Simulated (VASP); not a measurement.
# Quasiparticle energies of AlN in VASP, part 3 of 4

Wanted: how far GW moves the Kohn-Sham levels of AlN. The cell is of the zinc-blende type, one of the forms listed for this formula. The start is a computed cell from the Materials Project.

VASP 6.6.1, plane waves and PAW; the level of theory is named at each step.

So far, quasiparticle gap on the mesh (eV): step 3 (G0W0, bands in the sums 24) 4.38; step 5 (G0W0, bands in the sums 32) 4.43; step 7 (G0W0, bands in the sums 48) 4.51; step 9 (G0W0, bands in the sums 56) 4.54.

### 11. G0W0, bands in the sums 72

This step: G0W0 on PBE; plane waves and PAW (Al_GW, N_GW) (VASP 6.6.1).

The sums now run over 72 bands at the same response cutoff.

Input file INCAR:

```
SYSTEM = AlN
PREC = Accurate
ENCUT = 450
ISMEAR = 0
SIGMA = 0.01
LREAL = .FALSE.
GGA = PE
NBANDS = 72
ALGO = EVGW0
NELMGW = 1
ENCUTGW = 200
NOMEGA = 64
PRECFOCK = Fast
NBANDSGW = 16
LWAVE = .FALSE.
LCHARG = .FALSE.
```

Input file POSCAR:

```
AlN
1.0
    0.0000000000      2.1839935596      2.1839935596
    2.1839935596      0.0000000000      2.1839935596
    2.1839935596      2.1839935596      0.0000000000
Al N
1 1
Direct
    0.0000000000      0.0000000000      0.0000000000
    0.2500000000      0.2500000000      0.2500000000
```

Input file KPOINTS:

```
Automatic mesh
0
Gamma
4 4 4
0 0 0
```

Potentials, in the order of the species: Al_GW and N_GW (PBE family, release 64).

Command:

```bash
mpirun -np 8 vasp_std
```

Output:

```text
[banner, memory and clock lines left out]
running    8 mpi-ranks, on    1 nodes
[...]
[... a notice as in an earlier step ...]

 [... a notice as in an earlier step ...]

 LDA part: xc-table for (Slater+PW92), standard interpolation
 found WAVECAR, reading the header
 POSCAR, INCAR and KPOINTS ok, starting setup
[...]
reading WAVECAR
 the WAVECAR file was read successfully
 initial charge from wavefunction
 available memory per node:     89.95 GB, setting MAXMEM to     92112

 The Fermi energy was updated, please check that it is located mid-gap
 values below the HOMO (VB) or above the LUMO (CB) will cause erroneous energies
 E-fermi :   6.6261

 calculate exact exchange contribution
 the WAVEDER file was read successfully
energies w=
    0.000    0.000    0.692    0.000    1.383    0.000    2.070    0.000
    2.753    0.000    3.430    0.000    4.100    0.000    4.763    0.000
    5.417    0.000    6.062    0.000    6.699    0.000    7.326    0.000
[...]
total number of BLAS operations         41.07 Gflops
NQ=   4    0.2500    0.2500    0.0000,
|.........|.........|.........|.........|.........|.........|.........|.........
 performed        386000 updates of chi_q(r,r)
 total number of BLAS operations         57.73 Gflops
NQ=   5    0.5000    0.2500    0.0000,
|.........|.........|.........|.........|.........|.........|.........|.........
 performed        554000 updates of chi_q(r,r)
 total number of BLAS operations         81.21 Gflops
NQ=   6   -0.2500    0.2500    0.0000,
|.........|.........|.........|.........|.........|.........|.........|.........
 performed        704000 updates of chi_q(r,r)
 total number of BLAS operations        102.76 Gflops
NQ=   7    0.5000    0.5000    0.0000,
|.........|.........|.........|.........|.........|.........|.........|.........
 performed        789000 updates of chi_q(r,r)
 total number of BLAS operations        113.62 Gflops
NQ=   8   -0.2500    0.5000    0.2500,
|.........|.........|.........|.........|.........|.........|.........|.........
 performed        902000 updates of chi_q(r,r)
 total number of BLAS operations        132.39 Gflops
 resolving degeneracies of screened two electron integrals

 calculate QP shifts <psi_nk| G(iteration)W_0 |psi_nk>: iteration 1
 entering main loop
```

Elapsed: 9 s, on 8 MPI ranks of AMD EPYC 7R43, shared host; peak memory 0.94 GiB; 64 s of CPU time.

OUTCAR, selected parts (step 11):

```text
 QP shifts <psi_nk| G(iteration)W_0 |psi_nk>: iteration 1
 for sc-GW calculations column KS-energies equals QP-energies in previous step
 and V_xc(KS)=  KS-energies - (<T + V_ion + V_H > + <T+V_H+V_ion>^1  + <V_x>^1)
 k-point   1 :       0.0000    0.0000    0.0000
  band No.  KS-energies  QP-energies   sigma(KS)   V_xc(KS)     V^pw_x(r,r')   Z            occupation Imag(sigma)
      1     -10.0154     -11.4510     -16.8344     -14.7867     -24.7606       0.7011       2.0000       1.2558
      2       4.9809       4.1308     -17.8564     -16.7580     -20.9026       0.7739       2.0000       0.0725
      3       4.9809       4.1308     -17.8564     -16.7580     -20.9026       0.7739       2.0000       0.0725
      4       4.9809       4.1308     -17.8564     -16.7580     -20.9026       0.7739       2.0000       0.0725
      5       9.1564       9.8973     -11.5769     -12.5015      -7.6621       0.8013       0.0000      -0.0734
      6      17.5052      18.4702      -9.0607     -10.2705      -4.0131       0.7977       0.0000      -0.1234
      7      17.5052      18.4702      -9.0607     -10.2705      -4.0131       0.7977       0.0000      -0.1234
      8      17.5052      18.4702      -9.0607     -10.2705      -4.0131       0.7977       0.0000      -0.1234
    ...

[... 1 part as in an earlier step ...]

[... 2 further parts left out ...]
[key lines of the parts left out:]
E-fermi :   6.6261
```

The gap is now 4.589 eV, +50 meV against the GW run before.

### 12. Empty bands

This step: PBE; plane waves and PAW (Al_GW, N_GW) (VASP 6.6.1).

The empty bands are made again, for the run that follows.

Input file INCAR:

```
SYSTEM = AlN
PREC = Accurate
ENCUT = 450
ISMEAR = 0
SIGMA = 0.01
LREAL = .FALSE.
GGA = PE
NBANDS = 96
ALGO = Exact
NELM = 1
LWAVE = .TRUE.
LCHARG = .FALSE.
LOPTICS = .TRUE.
NEDOS = 1000
CSHIFT = 0.1
```

POSCAR is that of step 11.

KPOINTS is that of step 11.

Command:

```bash
mpirun -np 8 vasp_std
```

Output:

```text
[banner, memory and clock lines left out]
running    8 mpi-ranks, on    1 nodes
[...]
[... a notice as in an earlier step ...]

 LDA part: xc-table for (Slater+PW92), standard interpolation
 found WAVECAR, reading the header
  number of bands has changed, file:    10 present:    96
  trying to continue reading WAVECAR, but it might fail
 POSCAR, INCAR and KPOINTS ok, starting setup
[...]
reading WAVECAR
 random initialization beyond band           10
 the WAVECAR file was read successfully
 initial charge from wavefunction
 entering main loop
       N       E                     dE             d eps       ncg     rms          rms(c)
[... 1 cycle as in an earlier step ...]
   1 F= -.14825187E+02 E0= -.14825187E+02  d E =-.108753E-33
 writing wavefunctions
 optical routines
 imaginary and real dielectric function
 recalculating local potential from charge density
 direction            1
 direction            2
 direction            3
```

Wall time 2.2 s (8 MPI ranks); peak memory 0.62 GiB.

OUTCAR, selected parts (step 12):

```text
  Total        0.3178358      0.3178358      0.3178358      0.0000000      0.0000000     -0.0000000
  in kB       24.4415858     24.4415858     24.4415858      0.0000000      0.0000000     -0.0000000
  external PRESSURE =      24.4415858 kB  Pullay stress =       0.0000000 kB

 POSITION                                       TOTAL-FORCE (eV/Angst)
 -----------------------------------------------------------------------------------
      0.00000      0.00000      0.00000         0.000000     -0.000000     -0.000000
      1.09200      1.09200      1.09200        -0.000000      0.000000      0.000000
 -----------------------------------------------------------------------------------
    total drift:                               -0.000000     -0.000000     -0.000000

[... 3 parts as in an earlier step ...]

[... 2 further parts left out ...]
[key lines of the parts left out:]
E-fermi :   5.0645
```

WAVECAR now holds 96 bands for 8 electrons.

### 13. G0W0, bands in the sums 96

This step: G0W0 on PBE; plane waves and PAW (Al_GW, N_GW) (VASP 6.6.1).

The sums now run over 96 bands at the same response cutoff.

Input file INCAR:

```
SYSTEM = AlN
PREC = Accurate
ENCUT = 450
ISMEAR = 0
SIGMA = 0.01
LREAL = .FALSE.
GGA = PE
NBANDS = 96
ALGO = EVGW0
NELMGW = 1
ENCUTGW = 200
NOMEGA = 64
PRECFOCK = Fast
NBANDSGW = 16
LWAVE = .FALSE.
LCHARG = .FALSE.
```

POSCAR is that of step 12.

KPOINTS is that of step 12.

Command:

```bash
mpirun -np 8 vasp_std
```

Output:

```text
[banner, memory and clock lines left out]
running    8 mpi-ranks, on    1 nodes
[...]
[... a notice as in an earlier step ...]

 [... a notice as in an earlier step ...]

 LDA part: xc-table for (Slater+PW92), standard interpolation
 found WAVECAR, reading the header
 POSCAR, INCAR and KPOINTS ok, starting setup
[...]
reading WAVECAR
 the WAVECAR file was read successfully
 initial charge from wavefunction
 available memory per node:     90.65 GB, setting MAXMEM to     92820

 The Fermi energy was updated, please check that it is located mid-gap
 values below the HOMO (VB) or above the LUMO (CB) will cause erroneous energies
 E-fermi :   6.6261

 calculate exact exchange contribution
 the WAVEDER file was read successfully
energies w=
    0.000    0.000    0.693    0.000    1.385    0.000    2.073    0.000
    2.757    0.000    3.435    0.000    4.106    0.000    4.770    0.000
    5.425    0.000    6.072    0.000    6.709    0.000    7.338    0.000
[...]
total number of BLAS operations         55.07 Gflops
NQ=   4    0.2500    0.2500    0.0000,
|.........|.........|.........|.........|.........|.........|.........|.........
 performed        518000 updates of chi_q(r,r)
 total number of BLAS operations         77.39 Gflops
NQ=   5    0.5000    0.2500    0.0000,
|.........|.........|.........|.........|.........|.........|.........|.........
 performed        743000 updates of chi_q(r,r)
 total number of BLAS operations        108.79 Gflops
NQ=   6   -0.2500    0.2500    0.0000,
|.........|.........|.........|.........|.........|.........|.........|.........
 performed        943000 updates of chi_q(r,r)
 total number of BLAS operations        137.62 Gflops
NQ=   7    0.5000    0.5000    0.0000,
|.........|.........|.........|.........|.........|.........|.........|.........
 performed       1057000 updates of chi_q(r,r)
 total number of BLAS operations        152.18 Gflops
NQ=   8   -0.2500    0.5000    0.2500,
|.........|.........|.........|.........|.........|.........|.........|.........
 performed       1208000 updates of chi_q(r,r)
 total number of BLAS operations        177.33 Gflops
 resolving degeneracies of screened two electron integrals

 calculate QP shifts <psi_nk| G(iteration)W_0 |psi_nk>: iteration 1
 entering main loop
```

The job ended after 12 s (8 MPI ranks; peak memory 0.96 GiB; 83 s of CPU time).

OUTCAR, selected parts (step 13):

```text
 QP shifts <psi_nk| G(iteration)W_0 |psi_nk>: iteration 1
 for sc-GW calculations column KS-energies equals QP-energies in previous step
 and V_xc(KS)=  KS-energies - (<T + V_ion + V_H > + <T+V_H+V_ion>^1  + <V_x>^1)
 k-point   1 :       0.0000    0.0000    0.0000
  band No.  KS-energies  QP-energies   sigma(KS)   V_xc(KS)     V^pw_x(r,r')   Z            occupation Imag(sigma)
      1     -10.0154     -11.5094     -16.9169     -14.7867     -24.7606       0.7014       2.0000       1.2477
      2       4.9809       4.0493     -17.9621     -16.7580     -20.9026       0.7737       2.0000       0.0746
      3       4.9809       4.0493     -17.9621     -16.7580     -20.9026       0.7737       2.0000       0.0746
      4       4.9809       4.0493     -17.9621     -16.7580     -20.9026       0.7737       2.0000       0.0746
      5       9.1564       9.8407     -11.6473     -12.5015      -7.6621       0.8011       0.0000      -0.0724
      6      17.5052      18.4212      -9.1209     -10.2705      -4.0131       0.7968       0.0000      -0.1236
      7      17.5052      18.4212      -9.1209     -10.2705      -4.0131       0.7968       0.0000      -0.1236
      8      17.5052      18.4212      -9.1209     -10.2705      -4.0131       0.7968       0.0000      -0.1236
    ...

[... 1 part as in an earlier step ...]

[... 2 further parts left out ...]
[key lines of the parts left out:]
E-fermi :   6.6261
```

The gap is now 4.637 eV, +48 meV against the GW run before.

### 14. Empty bands

This step: PBE; plane waves and PAW (Al_GW, N_GW) (VASP 6.6.1).

The empty bands are made again, for the run that follows.

Input file INCAR:

```
SYSTEM = AlN
PREC = Accurate
ENCUT = 450
ISMEAR = 0
SIGMA = 0.01
LREAL = .FALSE.
GGA = PE
NBANDS = 112
ALGO = Exact
NELM = 1
LWAVE = .TRUE.
LCHARG = .FALSE.
LOPTICS = .TRUE.
NEDOS = 1000
CSHIFT = 0.1
```

POSCAR is that of step 13.

KPOINTS is that of step 13.

Command:

```bash
mpirun -np 8 vasp_std
```

Output:

```text
[banner, memory and clock lines left out]
running    8 mpi-ranks, on    1 nodes
[...]
[... a notice as in an earlier step ...]

 LDA part: xc-table for (Slater+PW92), standard interpolation
 found WAVECAR, reading the header
  number of bands has changed, file:    10 present:   112
  trying to continue reading WAVECAR, but it might fail
 POSCAR, INCAR and KPOINTS ok, starting setup
[...]
reading WAVECAR
 random initialization beyond band           10
 the WAVECAR file was read successfully
 initial charge from wavefunction
 entering main loop
       N       E                     dE             d eps       ncg     rms          rms(c)
[... 1 cycle as in an earlier step ...]
   1 F= -.14825187E+02 E0= -.14825187E+02  d E =-.161338E-83
 writing wavefunctions
 optical routines
 imaginary and real dielectric function
 recalculating local potential from charge density
 direction            1
 direction            2
 direction            3
```

The job ended after 2.2 s (8 MPI ranks; peak memory 0.61 GiB; 12 s of CPU time).

Parts of OUTCAR (step 14):

```text
[... 5 parts as in an earlier step ...]

[... 2 further parts left out ...]
[key lines of the parts left out:]
E-fermi :   5.1168
```

WAVECAR now holds 112 bands for 8 electrons.

### 15. G0W0, bands in the sums 112

This step: G0W0 on PBE; plane waves and PAW (Al_GW, N_GW) (VASP 6.6.1).

The sums now run over 112 bands at the same response cutoff.

Input file INCAR:

```
SYSTEM = AlN
PREC = Accurate
ENCUT = 450
ISMEAR = 0
SIGMA = 0.01
LREAL = .FALSE.
GGA = PE
NBANDS = 112
ALGO = EVGW0
NELMGW = 1
ENCUTGW = 200
NOMEGA = 64
PRECFOCK = Fast
NBANDSGW = 16
LWAVE = .FALSE.
LCHARG = .FALSE.
```

POSCAR is that of step 14.

KPOINTS is that of step 14.

Command:

```bash
mpirun -np 8 vasp_std
```

Output:

```text
[banner, memory and clock lines left out]
running    8 mpi-ranks, on    1 nodes
[...]
[... a notice as in an earlier step ...]

 [... a notice as in an earlier step ...]

 LDA part: xc-table for (Slater+PW92), standard interpolation
 found WAVECAR, reading the header
 POSCAR, INCAR and KPOINTS ok, starting setup
[...]
reading WAVECAR
 the WAVECAR file was read successfully
 initial charge from wavefunction
 available memory per node:     90.68 GB, setting MAXMEM to     92853

 The Fermi energy was updated, please check that it is located mid-gap
 values below the HOMO (VB) or above the LUMO (CB) will cause erroneous energies
 E-fermi :   6.6261

 calculate exact exchange contribution
 the WAVEDER file was read successfully
energies w=
    0.000    0.000    0.562    0.000    1.123    0.000    1.682    0.000
    2.236    0.000    2.786    0.000    3.331    0.000    3.869    0.000
    4.400    0.000    4.925    0.000    5.442    0.000    5.951    0.000
[...]
total number of BLAS operations         64.40 Gflops
NQ=   4    0.2500    0.2500    0.0000,
|.........|.........|.........|.........|.........|.........|.........|.........
 performed        606000 updates of chi_q(r,r)
 total number of BLAS operations         90.49 Gflops
NQ=   5    0.5000    0.2500    0.0000,
|.........|.........|.........|.........|.........|.........|.........|.........
 performed        869000 updates of chi_q(r,r)
 total number of BLAS operations        127.17 Gflops
NQ=   6   -0.2500    0.2500    0.0000,
|.........|.........|.........|.........|.........|.........|.........|.........
 performed       1103000 updates of chi_q(r,r)
 total number of BLAS operations        160.85 Gflops
NQ=   7    0.5000    0.5000    0.0000,
|.........|.........|.........|.........|.........|.........|.........|.........
 performed       1237000 updates of chi_q(r,r)
 total number of BLAS operations        177.89 Gflops
NQ=   8   -0.2500    0.5000    0.2500,
|.........|.........|.........|.........|.........|.........|.........|.........
 performed       1414000 updates of chi_q(r,r)
 total number of BLAS operations        207.28 Gflops
 resolving degeneracies of screened two electron integrals

 calculate QP shifts <psi_nk| G(iteration)W_0 |psi_nk>: iteration 1
 entering main loop
```

Elapsed: 13 s, on 8 MPI ranks; peak memory 0.93 GiB.

Parts of OUTCAR (step 15):

```text
 QP shifts <psi_nk| G(iteration)W_0 |psi_nk>: iteration 1
 for sc-GW calculations column KS-energies equals QP-energies in previous step
 and V_xc(KS)=  KS-energies - (<T + V_ion + V_H > + <T+V_H+V_ion>^1  + <V_x>^1)
 k-point   1 :       0.0000    0.0000    0.0000
  band No.  KS-energies  QP-energies   sigma(KS)   V_xc(KS)     V^pw_x(r,r')   Z            occupation Imag(sigma)
      1     -10.0154     -11.4999     -16.9408     -14.7867     -24.7606       0.6891       2.0000       1.1834
      2       4.9809       4.0115     -18.0124     -16.7580     -20.9026       0.7728       2.0000       0.0627
      3       4.9809       4.0115     -18.0124     -16.7580     -20.9026       0.7728       2.0000       0.0627
      4       4.9809       4.0115     -18.0124     -16.7580     -20.9026       0.7728       2.0000       0.0627
      5       9.1564       9.8145     -11.6832     -12.5015      -7.6621       0.8042       0.0000      -0.0540
      6      17.5052      18.3990      -9.1526     -10.2705      -4.0130       0.7995       0.0000      -0.1007
      7      17.5052      18.3990      -9.1526     -10.2705      -4.0130       0.7995       0.0000      -0.1007
      8      17.5052      18.3990      -9.1526     -10.2705      -4.0130       0.7995       0.0000      -0.1007
    ...

[... 1 part as in an earlier step ...]

[... 2 further parts left out ...]
[key lines of the parts left out:]
E-fermi :   6.6261
```

The gap is now 4.655 eV, +18 meV against the GW run before.

### Going back to the frequency grid

The main run discussed here is from an earlier part, so its input isn't shown above.

The frequency grid of the run of G0W0 on PBE for AlN with 32 bands and a gap of 4.435 eV drew no warning, which doesn't mean that it is fine enough. The input set NOMEGA = 64 and nothing else about the grid, which reaches 265 eV with a spacing of 0.59 eV near 10 eV. A coarse grid also brings a wide broadening, because the default CSHIFT goes as OMEGAMAX/NOMEGA, and that shifts the quasiparticle levels.

The rerun takes more frequencies, sets the end of the grid's dense part (OMEGAMAX), and fixes CSHIFT so that grid and broadening can be tested one at a time. After a fresh ground state and empty bands, the GW step runs with these changes:

```diff
-NOMEGA = 64
+NOMEGA = 384
+MAXMEM = 1400
+OMEGAMAX = 30
+CSHIFT = 0.2
```

MAXMEM only caps each rank's memory. Started by `mpirun -np 4 vasp_std`, it gives these band edges in OUTCAR:

```text
 k-point   1 :       0.0000    0.0000    0.0000
  band No.  KS-energies  QP-energies   sigma(KS)   V_xc(KS)     V^pw_x(r,r')   Z            occupation Imag(sigma)
    ...
      4       4.9809       4.4860     -17.3983     -16.7580     -20.9026       0.7729       2.0000       0.0402
    ...
 k-point   7 :       0.5000    0.5000    0.0000
  band No.  KS-energies  QP-energies   sigma(KS)   V_xc(KS)     V^pw_x(r,r')   Z            occupation Imag(sigma)
    ...
      5       8.2713       8.8852      -8.5119      -9.2578      -4.8173       0.8230       0.0000      -0.0324
```

All runs of the test:

| run | NOMEGA | OMEGAMAX (eV) | CSHIFT (eV) | spacing near 10 eV (eV) | gap (eV) | wall time |
| --- | --- | --- | --- | --- | --- | --- |
| first run | 64 | default | default | 0.59 | 4.435 | 7.8 s |
| the same again | 64 | default | default | 0.59 | 4.435 | 8.3 s |
| test | 192 | 30 | 0.4 | 0.30 | 4.411 | 12 s |
| test | 192 | 30 | 0.2 | 0.30 | 4.407 | 12 s |
| rerun | 384 | 30 | 0.2 | 0.15 | 4.399 | 22 s |

Doubling the grid from 192 to 384 points moves the gap by 8 meV. Halving the broadening from 0.4 to 0.2 eV moves it by 3 meV. So the frequency integration is now good to about 0.02 eV. Differences are taken before rounding. The first run was on 8 MPI ranks of AMD EPYC 7R43 (Zen 3), shared host. The new runs used another build of VASP 6.6.1, on 4 MPI ranks of AMD EPYC (Zen 3) in a virtual machine, shared host.

Each of these GW runs was repeated in this way:

| run | first gap (eV) | rerun (eV) | change (eV) | direct gap (eV) | NOMEGA | last doubling (eV) | wall time, on various hosts |
| --- | --- | --- | --- | --- | --- | --- | --- |
| G0W0 on PBE, 24 bands | 4.380 | 4.366 | -0.014 | 5.632 → 5.620 | 64 → 384 | -0.002 | 5.8 s (8 ranks) → 18 s (4 ranks) |
| G0W0 on PBE, 32 bands | 4.435 | 4.399 | -0.036 | 5.680 → 5.646 | 64 → 384 | -0.008 | 7.8 s (8 ranks) → 22 s (4 ranks) |
| G0W0 on PBE, 48 bands | 4.506 | 4.486 | -0.020 | 5.720 → 5.704 | 64 → 384 | -0.007 | 11 s (8 ranks) → 32 s (4 ranks) |
| G0W0 on PBE, 56 bands | 4.539 | 4.522 | -0.017 | 5.735 → 5.723 | 64 → 384 | -0.006 | 7.2 s (8 ranks) → 26 s (4 ranks) |
| G0W0 on PBE, 72 bands (step 11) | 4.589 | 4.574 | -0.015 | 5.766 → 5.754 | 64 → 384 | -0.006 | 9 s (8 ranks) → 34 s (4 ranks) |
| G0W0 on PBE, 96 bands (step 13) | 4.637 | 4.622 | -0.014 | 5.791 → 5.779 | 64 → 384 | -0.007 | 12 s (8 ranks) → 32 s (4 ranks) |
| G0W0 on PBE, 112 bands (step 15) | 4.655 | 4.644 | -0.011 | 5.803 → 5.791 | 64 → 384 | -0.009 | 13 s (8 ranks) → 16 s (8 ranks) |

The coarse grids put every gap too high, by 0.01 to 0.04 eV. The reruns' values replace them. Differences between these gaps change by up to 0.025 eV. Anything else that rests on VASP's first quasiparticle levels still carries the first grid's error. The reruns keep the bands, response cutoff and k mesh of the first, so they say nothing about convergence in those.

(Part 3 of 4 ends here.)

[Lines on the potential files, build, host, timing and source positions are cut from VASP's logs without a mark.]

[Logs are printed without paths, hosts, clocks, repeated set-up lines and the standing remarks that a program may print on its own settings, such as how far it seeks lower states.]

[Hosts, paths, dates, database ids (printed as entryN), source tags and the programs' standing remarks are cut or masked in the printed files.]

[Pressures printed for these runs are not shown converged in the cutoff: they can be off by several GPa and have the wrong sign.]
